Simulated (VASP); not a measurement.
# PbS (R3m) in VASP: settings compared

PbS is run at these levels: LDA, PBE; tasks: G0W0 quasiparticle levels.

Program: VASP 6.6.1. These are calculated values, not measurements. Logs are shortened: lines on timing, memory, paths and dates and some standing lists are left out, and cuts for length are marked.

### 1 The cell of the first run

Symmetry: R3m, No. 160, trigonal system. The conventional cell has a = 4.201 Å, b = 4.201 Å, c = 10.291 Å, α = 90.00°, β = 90.00°, γ = 120.00°. Pb (site symmetry 3m) has 6 S at 2.97 Å within 3.9 Å. S (site symmetry 3m) has 6 Pb at 2.97 Å within 3.9 Å.

### 2 G0W0 quasiparticle levels, LDA

Input file POSCAR:

```
PbS
1.0
    2.1005109573      1.2127305666      3.4301898177
   -2.1005109573      1.2127305666      3.4301898177
    0.0000000000     -2.4254611333      3.4301898176
Pb S
1 1
Direct
    0.9781436759      0.9781436759      0.9781436759
    0.4774576541      0.4774576541      0.4774576541
```

Input file INCAR.step1:

```
  PREC = Accurate
  ENCUT = 500
  EDIFF = 1E-8
  ISMEAR = 0
  SIGMA = 0.01
  LREAL = F
  LASPH = T
  NELM = 80
  ALGO = Normal
  LWAVE = T
  LCHARG = F
  GGA = CA
```

Input file INCAR.step2:

```
  PREC = Accurate
  ENCUT = 500
  EDIFF = 1E-8
  ISMEAR = 0
  SIGMA = 0.01
  LREAL = F
  LASPH = T
  NELM = 1
  ALGO = Exact
  LWAVE = T
  LCHARG = F
  GGA = CA
  NBANDS = 71
  LOPTICS = T
  ISTART = 1
```

Input file INCAR.step3:

```
  PREC = Accurate
  ENCUT = 500
  EDIFF = 1E-8
  ISMEAR = 0
  SIGMA = 0.01
  LREAL = F
  LASPH = T
  ALGO = EVGW0
  LWAVE = F
  LCHARG = F
  GGA = CA
  NELMGW = 1
  NBANDS = 71
  ENCUTGW = 80.0
  NOMEGA = 48
  PRECFOCK = Fast
  ISTART = 1
  NBANDSGW = 19
```

Input file KPOINTS:

```
regular mesh
0
Gamma
  4 4 4
```

Potentials or basis: VASP PAW LDA potentials, release 64 (Pb_d_GW, S_GW).

Run with:

```console
$ cat potpaw_LDA.64/Pb_d_GW/POTCAR potpaw_LDA.64/S_GW/POTCAR > POTCAR
$ cp INCAR.step1 INCAR
$ mpirun -np 1 vasp_std > vasp.out
$ cp INCAR.step2 INCAR
$ mpirun -np 1 vasp_std > vasp.out
$ cp INCAR.step3 INCAR
$ mpirun -np 1 vasp_std > vasp.out
```

OUTCAR:

```text
PREC = Accurate
   ENCUT = 500
   EDIFF = 1E-8
   ISMEAR = 0
   LREAL = F
   LASPH = T
   GGA = CA
   NELMGW = 1
   ENCUTGW = 80.0
   PRECFOCK = Fast
   ISTART = 1

 ion  position               nearest neighbor table
   1  0.978  0.978  0.978-
   2  0.477  0.477  0.477-

  LATTYP: Found a trigonal (rhomboedric) cell.
 ALAT       =     4.2010788965
 COS(alpha) =     0.5000135635

  Lattice vectors:

 A1 = (   2.1005109573,   1.2127305666,   3.4301898177)
 A2 = (  -2.1005109573,   1.2127305666,   3.4301898177)
 A3 = (   0.0000000000,  -2.4254611333,   3.4301898176)

Analysis of symmetry for initial positions (statically):
=====================================================================
 Subroutine PRICEL returns:
 Original cell was already a primitive cell.

 Routine SETGRP: Setting up the symmetry group for a
 trigonal (rhombohedral) supercell.

 Subroutine GETGRP returns: Found  6 space group operations
 (whereof  6 operations were pure point group operations)
 out of a pool of 12 trial point group operations.

The static configuration has the point symmetry C_3v.

Analysis of symmetry for dynamics (positions and initial velocities):
=====================================================================
 Subroutine PRICEL returns:
 Original cell was already a primitive cell.

 Routine SETGRP: Setting up the symmetry group for a
 trigonal (rhombohedral) supercell.

 Subroutine GETGRP returns: Found  6 space group operations
 (whereof  6 operations were pure point group operations)
 out of a pool of 12 trial point group operations.

The dynamic configuration has the point symmetry C_3v.

 Subroutine INISYM returns: Found  6 space group operations
 (whereof  6 operations are pure point group operations),
 and found     1 'primitive' translations

----------------------------------------------------------------------------------------

                                     Primitive cell

  volume of cell :      52.4274

  direct lattice vectors                    reciprocal lattice vectors
[... 43 lines left out ...]
            Coordinates               Weight
  0.000000  0.000000  0.000000      1.000000
  0.250000  0.000000 -0.000000      6.000000
  0.250000  0.250000  0.250000      2.000000
  0.500000  0.000000 -0.000000      3.000000
  0.500000  0.500000  0.500000      1.000000
  0.250000  0.250000 -0.000000      6.000000
  0.500000  0.250000 -0.000000     12.000000
  0.250000  0.250000 -0.250000      6.000000
  0.500000  0.250000  0.500000      6.000000
 -0.250000  0.250000  0.000000      6.000000
  0.250000  0.250000  0.500000      6.000000
  0.500000  0.500000 -0.000000      3.000000
 -0.250000  0.500000  0.250000      6.000000
   k-points           NKPTS =     13   k-points in BZ     NKDIM =     64   number of bands    NBANDS=     71
   number of dos      NEDOS =    301   number of ions     NIONS =      2
   total plane-waves  NPLWV =  32768
   dimension x,y,z NGX =    32 NGY =   32 NGZ =   32
   dimension x,y,z NGXF=    64 NGYF=   64 NGZF=   64
   ions per type =               1   1
   NGX,Y,Z   is equivalent  to a cutoff of  12.66, 12.66, 12.66 a.u.
   NGXF,Y,Z  is equivalent  to a cutoff of  25.33, 25.33, 25.33 a.u.
 SYSTEM =  unknown system
   PREC   = accura    normal or accurate (medium, high low for compatibility)
   ISTART =      1    job   : 0-new  1-cont  2-samecut
   ICHARG =      0    charge: 1-file 2-atom 10-const
   ISPIN  =      1    spin polarized calculation?
   LNONCOLLINEAR =      F non collinear calculations
   LSORBIT =      F    spin-orbit coupling
   LASPH  =      T    aspherical Exc in radial PAW
   ENCUT  =  500.0 eV  36.75 Ry    6.06 a.u.   7.66  7.66  7.66*2*pi/ulx,y,z
   NELM   =     60;   NELMIN=  2; NELMDL=  0     # of ELM steps
   EDIFF  = 0.1E-07   stopping-criterion for ELM
   LREAL  =      F    real-space projection
   EDIFFG = 0.1E-06   stopping-criterion for IOM
   NSW    =      0    number of steps for IOM
   IBRION =     -1    ionic relax: 0-MD 1-quasi-New 2-CG
   NFREE  =      0    steps in history (QN), initial steepest desc. (CG)
   ISIF   =      0    stress and relaxation
   ISYM   =      3    0-nonsym 1-usesym 2-fastsym
   POTIM  = 0.5000    time-step for ionic-motion
   TEBEG  =    0.0;   TEEND  =   0.0 temperature during run
   PSTRESS=    0.0 pullay stress
   NELECT =      22.0000    total number of electrons
   NUPDOWN=      -1.0000    fix difference up-down
   EMIN   =  10.00;   EMAX   =-10.00  energy-range for DOS
   EFERMI =   0.00;   METHOD = LEGACY
   ISMEAR =     0;   SIGMA  =   0.01  broadening in eV -4-tet -1-fermi 0-gaus
   EFERMI_NEDOS =   21; number of points for ismear=-14 and -15
   IALGO  =     38    algorithm
   IMIX   =      4    mixing-type and parameters
     AMIX     =   0.40;   BMIX     =  1.00
     AMIX_MAG =   1.60;   BMIX_MAG =  1.00
  volume/ion in A,a.u.               =      26.21       176.90
  Fermi-wavevector in a.u.,A,eV,Ry     =   1.225640  2.316123 20.438573  1.502193
  Thomas-Fermi vector in A             =   2.360670
   LORBIT       =      0    0 simple, 1 ext, 2 COOP (PROOUT), +10 PAW based schemes
   GGA     = CA    functional components
   LHFCALC =     T    Hartree Fock is set to
   PRECFOCK=fast      Normal, Fast or Accurate (Low or Medium for compatibility)
   ENCUT4O =  -1.0   cutoff for four orbital integrals eV
   NKREDX  =     1    reduce k-point grid by
   NKREDY  =     1    reduce k-point grid by
   NKREDZ  =     1    reduce k-point grid by
   AEXX    =    1.0000 exact exchange contribution
   HFSCREEN=    0.0000 screening length (either q_TF or 0.3 A-1)
   HFSCREENC=   0.0000 screening length for correlation (either q_TF or 0.3 A-1)
   ENCUTFOCK=  -1.0 apply spherical cutoff to Coloumb kernel
   IVDW    =     0    specifies the selected vdW correction
   LEPSILON=     F    determine dielectric tensor
   LRPA    =     F    only Hartree local field effects (RPA)
   LRPAFORCE           =     F    calculate RPA forces
   ENCUTGW             =  80.0    cutoff for response function in eV
   ENCUTGWSOFT         =  64.0    soft cutoff for Coulomb kernel in GW response function in eV
   ENCUTLF             =  -1.0    cutoff for local field effects
   NELMGW              =     1    number of iterations in solving QP/BSE equation
   NELMHF              =     1    number of iterations in the inner HF iteration
   NKREDLFX            =     1    NKREDLFY  =   1   NKREDLFZ  =   1
 non-spin polarized calculation
 Gauss-broadening in eV      SIGMA  =   0.01
  energy-cutoff  :      500.00
  volume of cell :       52.43
 maximum number of plane-waves:      1363
 NGX is ok and might be reduce to    32
  NGX = 18; NGY = 18; NGZ = 18
   NGX = 15   NGY = 15   NGZ = 15
 maximum number of plane-waves:        92
 NGX is ok and might be reduce to    14

 QP shifts <psi_nk| G(iteration)W_0 |psi_nk>: iteration 1
 for sc-GW calculations column KS-energies equals QP-energies in previous step
 and V_xc(KS)=  KS-energies - (<T + V_ion + V_H > + <T+V_H+V_ion>^1  + <V_x>^1)

 k-point   1 :       0.0000    0.0000    0.0000
  band No.  KS-energies  QP-energies   sigma(KS)   V_xc(KS)     V^pw_x(r,r')   Z            occupation Imag(sigma)

      1    -135.2984    -163.0995     -29.2258       6.2319     -36.1241       0.7841       2.0000       1.1861
      2     -13.2280     -21.7583     -20.4379      -9.8286     -25.1831       0.8040       2.0000       1.0857
      3     -13.2280     -21.7583     -20.4379      -9.8286     -25.1831       0.8040       2.0000       1.0857
      4     -13.2280     -21.7583     -20.4379      -9.8286     -25.1831       0.8040       2.0000       1.0857
      5     -13.2189     -21.7580     -20.4982      -9.8739     -25.2937       0.8037       2.0000       1.1106
      6     -13.2189     -21.7580     -20.4982      -9.8739     -25.2937       0.8037       2.0000       1.1106
[... 274 lines left out ...]
      5     -13.2112     -21.7556     -20.4544      -9.8298     -25.1996       0.8042       2.0000       1.0857
      6     -13.1656     -21.7485     -20.5199      -9.8393     -25.2618       0.8036       2.0000       1.0782
[... 11 lines left out ...]
     18      15.5704      17.1620      -8.9434     -10.8455      -4.1516       0.8368       0.0000      -1.2249
     19      16.2060      17.6164      -9.6641     -11.3359      -4.9600       0.8436       0.0000      -1.2237
```

Wall time 6.6 min (1 thread of Intel Xeon 6975P-C, shared host); peak memory 0.73 GiB.

Results:

* Band gap on the k mesh, mean-field level: 0.22 eV, direct
* Quasiparticle gap: 1.15 eV
* Least direct quasiparticle gap: 1.15 eV

Caveat: the k points lie up to 0.46 Å⁻¹ apart; screening cutoff and mesh are small and nothing is extrapolated, so the quasiparticle values aren't converged; spin-orbit coupling is left out, which moves the levels of the heavy elements. A k mesh can miss the band edges.

### 3 G0W0 quasiparticle levels, PBE

POSCAR is that of step 2.

Input file INCAR.step1:

```
  PREC = Accurate
  ENCUT = 500
  EDIFF = 1E-8
  ISMEAR = 0
  SIGMA = 0.01
  LREAL = False
  LASPH = True
  NELM = 80
  ALGO = Normal
  LWAVE = True
  LCHARG = False
  GGA = PE
```

Input file INCAR.step2:

```
  PREC = Accurate
  ENCUT = 500
  EDIFF = 1E-8
  ISMEAR = 0
  SIGMA = 0.01
  LREAL = False
  LASPH = True
  NELM = 1
  ALGO = Exact
  LWAVE = True
  LCHARG = False
  GGA = PE
  NBANDS = 71
  LOPTICS = True
  ISTART = 1
```

INCAR.step3, as its differences from that of step 2:

```diff
@@ -5,8 +5,8 @@
   SIGMA = 0.01
-  LREAL = F
-  LASPH = T
+  LREAL = False
+  LASPH = True
   ALGO = EVGW0
-  LWAVE = F
-  LCHARG = F
-  GGA = CA
+  LWAVE = False
+  LCHARG = False
+  GGA = PE
   NELMGW = 1
```

Input file KPOINTS:

```
Automatic mesh
0
Gamma
  4 4 4
```

Potentials or basis: VASP PAW PBE potentials, release 64 (Pb_d_GW, S_GW).

Run with:

```console
$ cat potpaw_PBE.64/Pb_d_GW/POTCAR potpaw_PBE.64/S_GW/POTCAR > POTCAR
$ cp INCAR.step1 INCAR
$ mpirun -np 1 vasp_std > vasp.out
$ cp INCAR.step2 INCAR
$ mpirun -np 1 vasp_std > vasp.out
$ cp INCAR.step3 INCAR
$ mpirun -np 1 vasp_std > vasp.out
```

OUTCAR:

```text
PREC = Accurate
   ENCUT = 500
   EDIFF = 1E-8
   ISMEAR = 0
   LREAL = False
   LASPH = True
   GGA = PE
   NELMGW = 1
   ENCUTGW = 80.0
   PRECFOCK = Fast
   ISTART = 1

 ion  position               nearest neighbor table
   1  0.978  0.978  0.978-
   2  0.477  0.477  0.477-

  LATTYP: Found a trigonal (rhomboedric) cell.
 ALAT       =     4.2010788965
 COS(alpha) =     0.5000135635

  Lattice vectors:

 A1 = (   2.1005109573,   1.2127305666,   3.4301898177)
 A2 = (  -2.1005109573,   1.2127305666,   3.4301898177)
 A3 = (   0.0000000000,  -2.4254611333,   3.4301898176)

Analysis of symmetry for initial positions (statically):
[... 152 lines left out ...]
   LRPAFORCE           =     F    calculate RPA forces
   ENCUTGW             =  80.0    cutoff for response function in eV
   ENCUTGWSOFT         =  64.0    soft cutoff for Coulomb kernel in GW response function in eV
   ENCUTLF             =  -1.0    cutoff for local field effects
   NELMGW              =     1    number of iterations in solving QP/BSE equation
   NELMHF              =     1    number of iterations in the inner HF iteration
   NKREDLFX            =     1    NKREDLFY  =   1   NKREDLFZ  =   1
 non-spin polarized calculation
 Gauss-broadening in eV      SIGMA  =   0.01
  energy-cutoff  :      500.00
  volume of cell :       52.43
 maximum number of plane-waves:      1363
 NGX is ok and might be reduce to    32
  NGX = 18; NGY = 18; NGZ = 18
   NGX = 15   NGY = 15   NGZ = 15
 maximum number of plane-waves:        92
 NGX is ok and might be reduce to    14

 QP shifts <psi_nk| G(iteration)W_0 |psi_nk>: iteration 1
 for sc-GW calculations column KS-energies equals QP-energies in previous step
 and V_xc(KS)=  KS-energies - (<T + V_ion + V_H > + <T+V_H+V_ion>^1  + <V_x>^1)

 k-point   1 :       0.0000    0.0000    0.0000
  band No.  KS-energies  QP-energies   sigma(KS)   V_xc(KS)     V^pw_x(r,r')   Z            occupation Imag(sigma)

      1    -135.7151    -163.0674     -29.3467       5.4437     -36.1687       0.7862       2.0000       1.1794
      2     -13.0470     -21.6712     -20.5438      -9.8452     -25.2243       0.8061       2.0000       1.0769
      3     -13.0470     -21.6712     -20.5438      -9.8452     -25.2243       0.8061       2.0000       1.0769
      4     -13.0470     -21.6712     -20.5438      -9.8452     -25.2243       0.8061       2.0000       1.0769
      5     -13.0304     -21.6680     -20.6035      -9.8850     -25.3349       0.8059       2.0000       1.1021
      6     -13.0304     -21.6680     -20.6035      -9.8850     -25.3349       0.8059       2.0000       1.1021
[... 274 lines left out ...]
      5     -13.0301     -21.6707     -20.5771      -9.8622     -25.2775       0.8064       2.0000       1.0902
      6     -12.9866     -21.6592     -20.6236      -9.8603     -25.3007       0.8058       2.0000       1.0697
[... 11 lines left out ...]
     18      15.8169      17.2540      -8.9255     -10.6417      -4.2018       0.8374       0.0000      -1.2115
     19      16.4615      17.7180      -9.6597     -11.1463      -5.0191       0.8453       0.0000      -1.2124
```

OUTCAR.step2:

```text
PREC = Accurate
   ENCUT = 500
   EDIFF = 1E-8
   ISMEAR = 0
   LREAL = False
[... 881 lines left out ...]
     0.00000    42.82194    42.82194    42.84172    -0.00000     0.00000    -0.00000
     2.34096    -6.73331    -6.73331    -6.74065     0.00000    -0.00000    -0.00000
     4.68192    -8.85657    -8.85657    -8.85873    -0.00000    -0.00000    -0.00000
     7.02287     0.23663     0.23663     0.23533     0.00000    -0.00000    -0.00000
     9.36383    -1.88591    -1.88591    -1.88584     0.00000    -0.00000     0.00000
    11.70479    -0.15890    -0.15890    -0.15795     0.00000    -0.00000     0.00000
[... 92 lines left out ...]
   229.41389     0.98778     0.98778     0.98778     0.00000    -0.00000     0.00000
   231.75485     0.98803     0.98803     0.98803     0.00000    -0.00000     0.00000
```

Run time: 3.2 min. Hardware: 1 thread of Intel Xeon 6975P-C (Granite Rapids), shared host; peak memory 0.73 GiB.

What came out:

```
Band gap on the k mesh, mean-field level : 0.38 eV, direct
Quasiparticle gap                        : 1.20 eV
Least direct quasiparticle gap           : 1.20 eV
```

Caveat: the k points lie up to 0.46 Å⁻¹ apart; screening cutoff and mesh are small and nothing is extrapolated, so the quasiparticle values aren't converged; spin-orbit coupling is left out, which moves the levels of the heavy elements. A k mesh can miss the band edges.

Checking the settings:

There is a warning in the output of the VASP runs behind these results:

```
Automatic setting of frequency mesh for GW failed. Frequency mesh
properly not suitable for determining QP energies. Consider
increasing number of kpoints.
```

The frequency grid is too coarse. The warning speaks of k-points, but it appears when OMEGAMAX/NOMEGA is more than about half the Kohn–Sham gap, and a denser frequency grid ends it on the same k mesh.

The runs in the next table were repeated with the change shown and all else as before, and then once more to test whether that is enough. The warning no longer appears.

| run | change | quantity | first run | second run | third run |
| --- | --- | --- | --- | --- | --- |
| PbS, PBE, 4×4×4 mesh | NOMEGA 48 → 176, OMEGAMAX default → 30, then NOMEGA 272 | quasiparticle gap (eV) | 1.20 | 0.51 | 0.51 |
| PbS, LDA, 4×4×4 mesh | NOMEGA 48 → 304, OMEGAMAX default → 30, then NOMEGA 464 | quasiparticle gap (eV) | 1.15 | 0.48 | 0.47 |

The first change moves the values by up to 0.69 eV, and the next by up to 0.01 eV, which is a guide to the uncertainty that this setting still leaves. The k mesh, the bands and the response cutoff are unchanged, so this says nothing about their convergence.

All runs used VASP 6.6.1, the later ones in a build with local bug fixes that don't change this comparison. The second runs took 215 s to 6.8 min each on one core of an Intel Xeon, on a shared host.
